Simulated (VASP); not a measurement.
# Be2Al5 (P4/mmm) in VASP: notebook, part 2 of 2

VASP 6.6.1. The steps go on from the part before.

### Step 4. Single point, PBE

This run uses another cell than the first one, of 15.94 Å³/atom.

File INCAR:

```
PREC = Accurate
ENCUT = 520
EDIFF = 1E-6
ISMEAR = 0
SIGMA = 0.1
LREAL = False
LASPH = True
NELM = 100
ALGO = Normal
ISIF = 2
LWAVE = False
LCHARG = False
GGA = PE
NBANDS = 18
```

File KPOINTS:

```
Automatic mesh
0
Gamma
  4 4 4
```

File POSCAR:

```
Be2Al5
1.0
    6.5419281696      0.0000000000      0.0000000000
    0.0000000000      6.5419281696      0.0000000000
    0.0000000000      0.0000000000      2.6078991252
Be Al
2 5
Direct
    0.5000000000      0.0000000000      0.0000000000
    0.0000000000      0.5000000000      0.0000000000
    0.7905002497      0.7905002497      0.5000000000
    0.2094997503      0.2094997503      0.5000000000
    0.2094997503      0.7905002497      0.5000000000
    0.7905002497      0.2094997503      0.5000000000
    0.5000000000      0.5000000000      0.5000000000
```

Potentials or basis: VASP PAW PBE potentials, release 64 (Be, Al).

Launch:

```sh
> cat potpaw_PBE.64/Be/POTCAR potpaw_PBE.64/Al/POTCAR > POTCAR
> mpirun -np 1 vasp_std > vasp.out
```

OUTCAR:

```text
PREC = Accurate
   ENCUT = 520
   EDIFF = 1E-6
   ISMEAR = 0
   LREAL = False
   LASPH = True
   NELM = 100
   ISIF = 2
   GGA = PE

 ion  position               nearest neighbor table
   1  0.500  0.000  0.000-   3 2.68   4 2.68   5 2.68   6 2.68   3 2.68   4 2.68   5 2.68   6 2.68

   2  0.000  0.500  0.000-   3 2.68   4 2.68   5 2.68   6 2.68   3 2.68   4 2.68   5 2.68   6 2.68

   3  0.791  0.791  0.500-   1 2.68   2 2.68   1 2.68   2 2.68   7 2.69   6 2.74   5 2.74
   4  0.209  0.209  0.500-   1 2.68   2 2.68   1 2.68   2 2.68   7 2.69   6 2.74   5 2.74
   5  0.209  0.791  0.500-   1 2.68   2 2.68   1 2.68   2 2.68   7 2.69   4 2.74   3 2.74
   6  0.791  0.209  0.500-   1 2.68   2 2.68   1 2.68   2 2.68   7 2.69   4 2.74   3 2.74
   7  0.500  0.500  0.500-   3 2.69   4 2.69   5 2.69   6 2.69

  LATTYP: Found a simple tetragonal cell.
 ALAT       =     6.5419281696
 C/A-ratio  =     0.3986438031

  Lattice vectors:

 A1 = (   6.5419281696,   0.0000000000,   0.0000000000)
 A2 = (   0.0000000000,   6.5419281696,   0.0000000000)
 A3 = (   0.0000000000,   0.0000000000,   2.6078991252)

Analysis of symmetry for initial positions (statically):
=====================================================================
 Subroutine PRICEL returns:
 Original cell was already a primitive cell.

 Routine SETGRP: Setting up the symmetry group for a
 simple tetragonal supercell.

 Subroutine GETGRP returns: Found 16 space group operations
 (whereof 16 operations were pure point group operations)
 out of a pool of 16 trial point group operations.

The static configuration has the point symmetry D_4h.

Analysis of symmetry for dynamics (positions and initial velocities):
=====================================================================
 Subroutine PRICEL returns:
 Original cell was already a primitive cell.

[... 132 lines left out ...]
  Fermi-wavevector in a.u.,A,eV,Ry     =   0.907316  1.714579 11.200621  0.823222
  Thomas-Fermi vector in A             =   2.031109
   LORBIT       =      0    0 simple, 1 ext, 2 COOP (PROOUT), +10 PAW based schemes
   GGA     = PE    functional components
   LHFCALC =     F    Hartree Fock is set to
   AEXX    =    0.0000 exact exchange contribution
   IVDW    =     0    specifies the selected vdW correction
   LEPSILON=     F    determine dielectric tensor
   LRPA    =     F    only Hartree local field effects (RPA)
 non-spin polarized calculation
 Gauss-broadening in eV      SIGMA  =   0.10
  energy-cutoff  :      520.00
  volume of cell :      111.61
 maximum number of plane-waves:      3034
 NGX is ok and might be reduce to    50
   NGX = 25   NGY = 25   NGZ =  9

 number of electron      19.0000000 magnetization

 Free energy of the ion-electron system (eV)
  ---------------------------------------------------
  ext. energy  EPLUGINS =         0.00000000
  ---------------------------------------------------
  free energy    TOTEN  =       -23.77720438 eV

  energy without entropy =      -23.76686613  energy(sigma->0) =      -23.77203526

 E-fermi :   6.6163     XC(G=0):  -9.7999

 val. band max:        6.5365502314   @ k =   0.2500   0.2500   0.5000
 cond. band min:       6.6645112112   @ k =   0.0000   0.0000   0.5000
 fundamental gap:      0.1279609798
 Fermi energy:         6.6162624144

 k-point     1 :       0.0000    0.0000    0.0000
  band No.  band energies     occupation
      1      -3.8240      2.00000
      2      -0.9749      2.00000
      3      -0.9749      2.00000
      4      -0.2156      2.00000
      5      -0.0642      2.00000
      6       2.4348      2.00000
[... 355 lines left out ...]
      5       3.0827      2.00000
      6       3.1128      2.00000
[... 10 lines left out ...]
     17       9.5823      0.00000
     18       9.9863      0.00000

------------------------ aborting loop because EDIFF is reached ----------------------------------------

  FORCE on cell =-STRESS in cart. coord.  units (eV):
  Direction    XX          YY          ZZ          XY          YZ          ZX
  --------------------------------------------------------------------------------------
  -------------------------------------------------------------------------------------
  Total       -0.0159411     -0.0159411     -0.0866654      0.0000000     -0.0000000      0.0000000
  in kB       -0.2288367     -0.2288367     -1.2440959      0.0000000     -0.0000000      0.0000000
  external PRESSURE =      -0.5672565 kB  Pullay stress =       0.0000000 kB

 VOLUME and BASIS-vectors are now :
 -----------------------------------------------------------------------------
  energy-cutoff  :      520.00
  volume of cell :      111.61
      direct lattice vectors                 reciprocal lattice vectors
     6.541928170  0.000000000  0.000000000     0.152860131  0.000000000  0.000000000
     0.000000000  6.541928170  0.000000000     0.000000000  0.152860131  0.000000000
     0.000000000  0.000000000  2.607899125     0.000000000  0.000000000  0.383450414

 POSITION                                       TOTAL-FORCE (eV/Angst)
 -----------------------------------------------------------------------------------
      3.27096      0.00000      0.00000         0.000000      0.000000      0.000000
      0.00000      3.27096      0.00000         0.000000      0.000000      0.000000
      5.17140      5.17140      1.30395        -0.003961     -0.003961      0.000000
      1.37053      1.37053      1.30395         0.003961      0.003961      0.000000
      1.37053      5.17140      1.30395         0.003961     -0.003961      0.000000
      5.17140      1.37053      1.30395        -0.003961      0.003961     -0.000000
      3.27096      3.27096      1.30395         0.000000      0.000000      0.000000
 -----------------------------------------------------------------------------------
    total drift:                                0.000000     -0.000000     -0.000000

  FREE ENERGIE OF THE ION-ELECTRON SYSTEM (eV)
  ---------------------------------------------------
  free  energy   TOTEN  =       -23.7772043825 eV

  energy  without entropy=      -23.7668661278  energy(sigma->0) =      -23.77203526
```

stdout:

```text
POSCAR found type information on POSCAR BeAl
 POSCAR found :  2 types and       7 ions
 scaLAPACK will be used
 LDA part: xc-table for (Slater+PW92), standard interpolation
 POSCAR, INCAR and KPOINTS ok, starting setup
 FFT: planning ... GRIDC
 FFT: planning ... GRID_SOFT
 FFT: planning ... GRID
 WAVECAR not read
 entering main loop
```

It took 15 s on 1 thread of AMD EPYC 9R45 (Zen 5), shared host; peak memory 0.18 GiB.

What came out:

- Free energy: -23.7772 eV
- Pressure: -0.1 GPa
- Largest force: 0.006 eV/Å
- Band gap on the k mesh: zero (an odd number of electrons rules out a gap without spin polarisation)

Forces in eV/Å, atoms in the order of the input:
```
Be   0.000  0.000  0.000
Be   0.000  0.000  0.000
Al  -0.004 -0.004  0.000
Al   0.004  0.004  0.000
Al   0.004 -0.004  0.000
Al  -0.004  0.004  0.000
Al   0.000  0.000  0.000
```

Stress tensor (GPa, compression positive):
```
-0.02  0.00  0.00
 0.00 -0.02  0.00
 0.00  0.00 -0.12
```

Caveat: the k points lie up to 0.60 Å⁻¹ apart, too coarse for converged energies and pressures of a metal.

### Step 5. Relaxation of cell and atoms, PBE

This run uses another cell than the first one, of 15.01 Å³/atom.

File INCAR:

```
SYSTEM = Be2Al5
PREC     = Accurate       ! precision mode
ENCUT    = 600            ! plane-wave cutoff, eV
EDIFF    = 1E-6           ! SCF threshold, eV
ISMEAR   = 0              ! smearing method
SIGMA    = 0.1            ! smearing width, eV
LREAL    = .FALSE.        ! projectors in reciprocal space
LASPH    = .TRUE.         ! aspherical terms in the spheres
NELM     = 100            ! most SCF steps
ALGO     = Normal         ! electronic algorithm
ISIF     = 3              ! what is computed and relaxed
LWAVE    = .FALSE.        ! write WAVECAR
LCHARG   = .FALSE.        ! write CHGCAR
GGA      = PE             ! functional
IBRION   = 2              ! ionic algorithm
NSW      = 90             ! ionic steps
EDIFFG   = -0.04          ! ionic threshold
```

File KPOINTS:

```
Automatic mesh
0
G
  4 4 4
  0 0 0
```

File POSCAR:

```
Be2Al5
1.0
    4.6383891500      0.0000000000      0.0000000000
    0.0000000000      4.6383891500      0.0000000000
    0.0000000000      0.0000000000      4.8837582700
Be Al
2 5
Direct
    0.5000000000      0.0000000000      0.0000000000
    0.0000000000      0.5000000000      0.0000000000
    0.7810714100      0.7810714100      0.5000000000
    0.2189285900      0.2189285900      0.5000000000
    0.2189285900      0.7810714100      0.5000000000
    0.7810714100      0.2189285900      0.5000000000
    0.5000000000      0.5000000000      0.5000000000
```

Potentials or basis: VASP PAW PBE potentials, release 64 (Be, Al).

Launch:

```sh
> cat potpaw_PBE.64/Be/POTCAR potpaw_PBE.64/Al/POTCAR > POTCAR
> mpirun -np 1 vasp_std > vasp.out
```

OUTCAR:

```text
SYSTEM = Be2Al5
   PREC = Accurate
   ENCUT = 600
   EDIFF = 1E-6
   ISMEAR = 0
   LREAL = .FALSE.
   LASPH = .TRUE.
   NELM = 100
   ISIF = 3
   GGA = PE
   IBRION = 2
   NSW = 90
   EDIFFG = -0.04

 ion  position               nearest neighbor table
   1  0.500  0.000  0.000-
   2  0.000  0.500  0.000-
   3  0.781  0.781  0.500-   7 1.84   6 2.03   5 2.03   6 2.61   5 2.61   4 2.87   4 3.31   4 3.31

   4  0.219  0.219  0.500-   7 1.84   6 2.03   5 2.03   5 2.61   6 2.61   3 2.87   3 3.31   3 3.31

   5  0.219  0.781  0.500-   7 1.84   4 2.03   3 2.03   3 2.61   4 2.61   6 2.87   6 3.31   6 3.31

   6  0.781  0.219  0.500-   7 1.84   4 2.03   3 2.03   3 2.61   4 2.61   5 2.87   5 3.31   5 3.31

   7  0.500  0.500  0.500-   3 1.84   4 1.84   5 1.84   6 1.84

  LATTYP: Found a simple tetragonal cell.
 ALAT       =     4.6383891500
 C/A-ratio  =     1.0528996408

  Lattice vectors:

 A1 = (   4.6383891500,   0.0000000000,   0.0000000000)
 A2 = (   0.0000000000,   4.6383891500,   0.0000000000)
 A3 = (   0.0000000000,   0.0000000000,   4.8837582700)

Analysis of symmetry for initial positions (statically):
=====================================================================
 Subroutine PRICEL returns:
 Original cell was already a primitive cell.

 Routine SETGRP: Setting up the symmetry group for a
 simple tetragonal supercell.

 Subroutine GETGRP returns: Found 16 space group operations
 (whereof 16 operations were pure point group operations)
 out of a pool of 16 trial point group operations.

The static configuration has the point symmetry D_4h.

Analysis of symmetry for dynamics (positions and initial velocities):
=====================================================================
 Subroutine PRICEL returns:
 Original cell was already a primitive cell.

 Routine SETGRP: Setting up the symmetry group for a
 simple tetragonal supercell.

 Subroutine GETGRP returns: Found 16 space group operations
 (whereof 16 operations were pure point group operations)
[... 125 lines left out ...]
     AMIX_MAG =   1.60;   BMIX_MAG =  1.00
  volume/ion in A,a.u.               =      15.01       101.29
  Fermi-wavevector in a.u.,A,eV,Ry     =   0.925756  1.749425 11.660521  0.857024
  Thomas-Fermi vector in A             =   2.051645
   LORBIT       =      0    0 simple, 1 ext, 2 COOP (PROOUT), +10 PAW based schemes
   GGA     = PE    functional components
   LHFCALC =     F    Hartree Fock is set to
   AEXX    =    0.0000 exact exchange contribution
   IVDW    =     0    specifies the selected vdW correction
   LEPSILON=     F    determine dielectric tensor
   LRPA    =     F    only Hartree local field effects (RPA)
 conjugate gradient relaxation of ions
 non-spin polarized calculation
 Gauss-broadening in eV      SIGMA  =   0.10
  energy-cutoff  :      600.00
  volume of cell :      105.07
 maximum number of plane-waves:      3526
 NGX is ok and might be reduce to    40
   NGX = 19   NGY = 19   NGZ = 19

--------------------------------------- Ionic step        1  -------------------------------------------

 number of electron      19.0000000 magnetization

 Free energy of the ion-electron system (eV)
  ---------------------------------------------------
  ext. energy  EPLUGINS =         0.00000000
  ---------------------------------------------------
  free energy    TOTEN  =        -0.96389250 eV

  energy without entropy =       -0.94378949  energy(sigma->0) =       -0.95384099

------------------------ aborting loop because EDIFF is reached ----------------------------------------

  FORCE on cell =-STRESS in cart. coord.  units (eV):
  Direction    XX          YY          ZZ          XY          YZ          ZX
  --------------------------------------------------------------------------------------
  -------------------------------------------------------------------------------------
  Total       76.3627819     76.3627819    -10.5545326      0.0000000     -0.0000000      0.0000000
  in kB     1164.4042988   1164.4042988   -160.9389134      0.0000000     -0.0000000      0.0000000
  external PRESSURE =     722.6232281 kB  Pullay stress =       0.0000000 kB
[... 685 lines left out ...]
  band No.  band energies     occupation
      1       3.7601      2.00000
      2       4.6400      2.00000
      3       4.6400      2.00000
      4       5.2028      2.00000
      5       5.2650      2.00000
      6       5.2650      2.00000
      7       5.5623      2.00000
      8       8.0031      2.00000
      9      10.7028      0.00000
     10      10.7028      0.00000
     11      10.7316      0.00000
     12      12.7582      0.00000
     13      14.0535      0.00000

[... ionic steps 4 to 19 ...]

--------------------------------------- Ionic step       20  -------------------------------------------

 number of electron      19.0000000 magnetization

------------------------ aborting loop because EDIFF is reached ----------------------------------------
[... 77 lines left out ...]
--------------------------------------- Ionic step       22  -------------------------------------------

 number of electron      19.0000000 magnetization

 Free energy of the ion-electron system (eV)
  ---------------------------------------------------
  ext. energy  EPLUGINS =         0.00000000
  ---------------------------------------------------
  free energy    TOTEN  =       -23.76865813 eV

  energy without entropy =      -23.75883937  energy(sigma->0) =      -23.76374875

 E-fermi :   6.6289     XC(G=0):  -9.8027

 val. band max:        6.5451181113   @ k =   0.2500   0.2500   0.5000
 cond. band min:       6.6864825536   @ k =   0.2500   0.2500   0.5000
 fundamental gap:      0.1413644423
 Fermi energy:         6.6289411879
[... 320 lines left out ...]
  FREE ENERGIE OF THE ION-ELECTRON SYSTEM (eV)
  ---------------------------------------------------
  free  energy   TOTEN  =       -23.7686581289 eV

  energy  without entropy=      -23.7588393672  energy(sigma->0) =      -23.76374875

 reached required accuracy - stopping structural energy minimisation
```

OSZICAR:

```text
N       E                     dE             d eps       ncg     rms          rms(c)
DAV:   1     0.634089704943E+02    0.63409E+02   -0.75391E+03   468   0.128E+03
DAV:   2    -0.863459585101E+00   -0.64272E+02   -0.61363E+02   598   0.172E+02
DAV:   3    -0.516578918903E+01   -0.43023E+01   -0.40930E+01   707   0.462E+01
[... 232 lines left out ...]
DAV:   1    -0.237686654312E+02   -0.74359E-03   -0.11797E-02   513   0.691E-01    0.423E-02
DAV:   2    -0.237686626508E+02    0.27804E-05   -0.58709E-04   513   0.174E-01    0.227E-02
DAV:   3    -0.237686591930E+02    0.34578E-05   -0.18733E-05   586   0.313E-02    0.153E-02
DAV:   4    -0.237686581523E+02    0.10407E-05   -0.28634E-06   439   0.104E-02    0.356E-03
DAV:   5    -0.237686581289E+02    0.23440E-07   -0.35887E-07   234   0.396E-03
  22 F= -.23768658E+02 E0= -.23763749E+02  d E =-.736301E-03
```

Run time: 3.5 min. Hardware: 1 thread of AMD EPYC 9R45 (Zen 5), shared host; peak memory 0.22 GiB.

What came out:

```yaml
Free_energy: -23.7687 eV
Relaxed_volume: 15.93 Å³/atom
Relaxed_cell: a = 6.540 Å, b = 6.540 Å, c = 2.607 Å, α = 90.00°, β = 90.00°, γ = 90.00°
Space_group_after_relaxing_to_0.1_Å: P4/mmm (No. 123)
Energy_gained_by_relaxing: 3257.8 meV/atom
Ionic_steps: 22
Pressure_after_relaxing: 0.0 GPa
Largest_force_after_relaxing: 0.023 eV/Å
```

Forces on the atoms (eV/Å):
```
Be   0.000  0.000  0.000
Be   0.000  0.000  0.000
Al  -0.016 -0.016  0.000
Al   0.016  0.016  0.000
Al   0.016 -0.016  0.000
Al  -0.016  0.016  0.000
Al   0.000  0.000  0.000
```

The path:
| step | energy change (eV) | largest force (eV/Å) | pressure (GPa) | volume (Å³) |
| --- | --- | --- | --- | --- |
| 1 | 0.0000 | 2.6460 | 72.26 | 105.07 |
| 2 | -15.6471 | 0.3002 | -8.59 | 226.96 |
| 3 | -17.8543 | 1.1797 | -3.38 | 169.96 |
| 4 | -17.8552 | 1.1125 | -4.78 | 175.19 |
| 5 | -17.8655 | 1.1527 | -4.07 | 172.43 |
| 6 | -18.9782 | 0.2382 | -4.96 | 160.54 |
| 7 | -20.6409 | 1.0632 | -4.46 | 137.70 |
| 8 | -18.0409 | 2.8430 | 39.86 | 88.75 |
| 9 | -20.6990 | 1.3291 | -3.59 | 132.26 |
| 10 | -21.2735 | 1.8183 | 2.31 | 113.79 |
| 11 | -22.3530 | 1.2712 | 3.19 | 109.54 |
| 12 | -22.4097 | 1.1561 | 3.99 | 108.57 |
| 13 | -22.1972 | 0.8967 | 7.52 | 106.46 |
| 14 | -22.4152 | 1.1016 | 4.41 | 108.28 |
| 15 | -22.6531 | 0.5717 | -1.95 | 116.17 |
| 16 | -22.6546 | 0.5365 | -2.36 | 116.84 |
| 17 | -22.7594 | 0.2840 | -1.31 | 114.29 |
| 18 | -22.7942 | 0.0549 | 0.03 | 111.77 |
| 19 | -22.7945 | 0.0176 | -0.11 | 112.01 |
| 20 | -22.8027 | 0.0801 | 0.05 | 111.34 |
| 21 | -22.8040 | 0.0629 | 0.00 | 111.51 |
| 22 | -22.8048 | 0.0233 | -0.02 | 111.52 |

Final structure:
```cif
data_structure
_symmetry_space_group_name_H-M 'P 1'
_symmetry_Int_Tables_number 1
_cell_length_a 6.5400
_cell_length_b 6.5400
_cell_length_c 2.6074
_cell_angle_alpha 90.000
_cell_angle_beta 90.000
_cell_angle_gamma 90.000
_cell_volume 111.52
loop_
_atom_site_label
_atom_site_type_symbol
_atom_site_fract_x
_atom_site_fract_y
_atom_site_fract_z
_atom_site_occupancy
Be1 Be 0.50000 0.00000 0.00000 1
Be2 Be 0.00000 0.50000 0.00000 1
Al1 Al 0.79073 0.79073 0.50000 1
Al2 Al 0.20927 0.20927 0.50000 1
Al3 Al 0.20927 0.79073 0.50000 1
Al4 Al 0.79073 0.20927 0.50000 1
Al5 Al 0.50000 0.50000 0.50000 1
```

Levels at points of the mesh, in eV from the Fermi level:
```csv
k point,band 5,band 6,band 7,band 8,band 9,band 10,band 11,band 12,band 13
"(0.00, 0.00, 0.00)",-6.69,-4.18,-4.12,-4.12,-2.83,1.67,1.67,3.26,3.42
"(0.50, 0.00, 0.00)",-6.25,-5.79,-3.23,-2.81,-0.50,0.29,0.36,0.48,2.34
"(0.50, 0.50, 0.00)",-3.69,-2.56,-2.26,-2.26,-2.07,-1.79,-1.60,-1.60,3.18
"(0.00, 0.00, 0.50)",-2.80,-1.93,-1.89,-1.89,-1.48,-0.82,0.58,0.80,0.80
"(0.50, 0.00, 0.50)",-2.36,-1.77,-1.64,-1.48,-1.20,-0.96,-0.94,-0.16,1.18
"(0.50, 0.50, 0.50)",-3.53,-3.50,-3.38,-3.38,1.09,1.10,1.62,1.62,1.71
```

Caveat: the highest band isn't always empty, so the run may have too few bands; a cell axis changed by over 15 % at a fixed basis, so the end point is rough.

### Step 6. The runs side by side

```csv
task,cell,k mesh,cutoff (eV),gap on the mesh (eV),pressure (GPa),relaxed volume (Å³/atom),largest force (eV/Å)
single point,"a = 6.411, b = 6.411, c = 2.688 Å, 7 atoms, atomic positions A",6 × 6 × 14,520,none,0.0,-,0.01
relaxation of cell and atoms,"relaxed from a = 6.303, b = 6.303, c = 2.798 Å, 7 atoms, atomic positions B",6 × 6 × 14,600,-,0.0,15.77,0.01
single point,"a = 6.542, b = 6.542, c = 2.608 Å, 7 atoms, atomic positions C",4 × 4 × 4,520,none,-0.1,-,0.01
relaxation of cell and atoms,"relaxed from a = 4.638, b = 4.638, c = 4.884 Å, 7 atoms, atomic positions D",4 × 4 × 4,600,-,0.0,15.93,0.02
```

Alike in all rows: level PBE; potentials or basis VASP PAW PBE potentials, release 64 (Be, Al); no spin polarisation; smearing gaussian 0.1 eV.

Caveats: some runs use coarse meshes; the highest band isn't always empty, so the run may have too few bands (at least some runs); a cell axis changed by over 15 % at a fixed basis, so the end point is rough (at least some runs).

Absolute energies hang on the potentials; compare differences alone.

The gap in the log of VASP goes by the Fermi energy; the results here count the filled bands.

Follow-up:

There is a warning in the output of one of the VASP runs behind these results (Be2Al5, PBE, 4×4×4 mesh):

```
Your highest band is occupied at some k-points! Unless you are
performing a calculation for an insulator or semiconductor, without
unoccupied bands, you have included TOO FEW BANDS!! Please increase
the parameter NBANDS in file INCAR to ensure that the highest band
is unoccupied at all k-points. It is always recommended to include
a few unoccupied bands to accelerate the convergence of
molecular-dynamics runs (even for insulators or semiconductors),
since the presence of unoccupied bands improves wavefunction
prediction and helps to suppress 'band-crossings'.
```

With 13 bands the highest one wasn't always empty. A run without an empty band can't tell whether further states should be occupied, and if they should, its results are off.

The run was repeated with this line in the INCAR, and nothing else changed:

```
NBANDS = 19
```

The warning no longer appears.

|  | first run | second run |
| --- | --- | --- |
| energy per atom, σ → 0 (eV) | -3.3948 | -3.3948 |
| relaxed volume per atom (Å³) | 15.93 | 15.97 |
| relaxed length of the first cell vector (Å) | 6.540 | 6.543 |
| relaxed length of the third cell vector (Å) | 2.607 | 2.611 |

Here the values hardly move, which could only be known by checking.

Both runs used VASP 6.6.1, the later one in a build with local bug fixes. The second took 7.3 min on one core of an Intel Xeon Platinum 8375C, on a shared host.
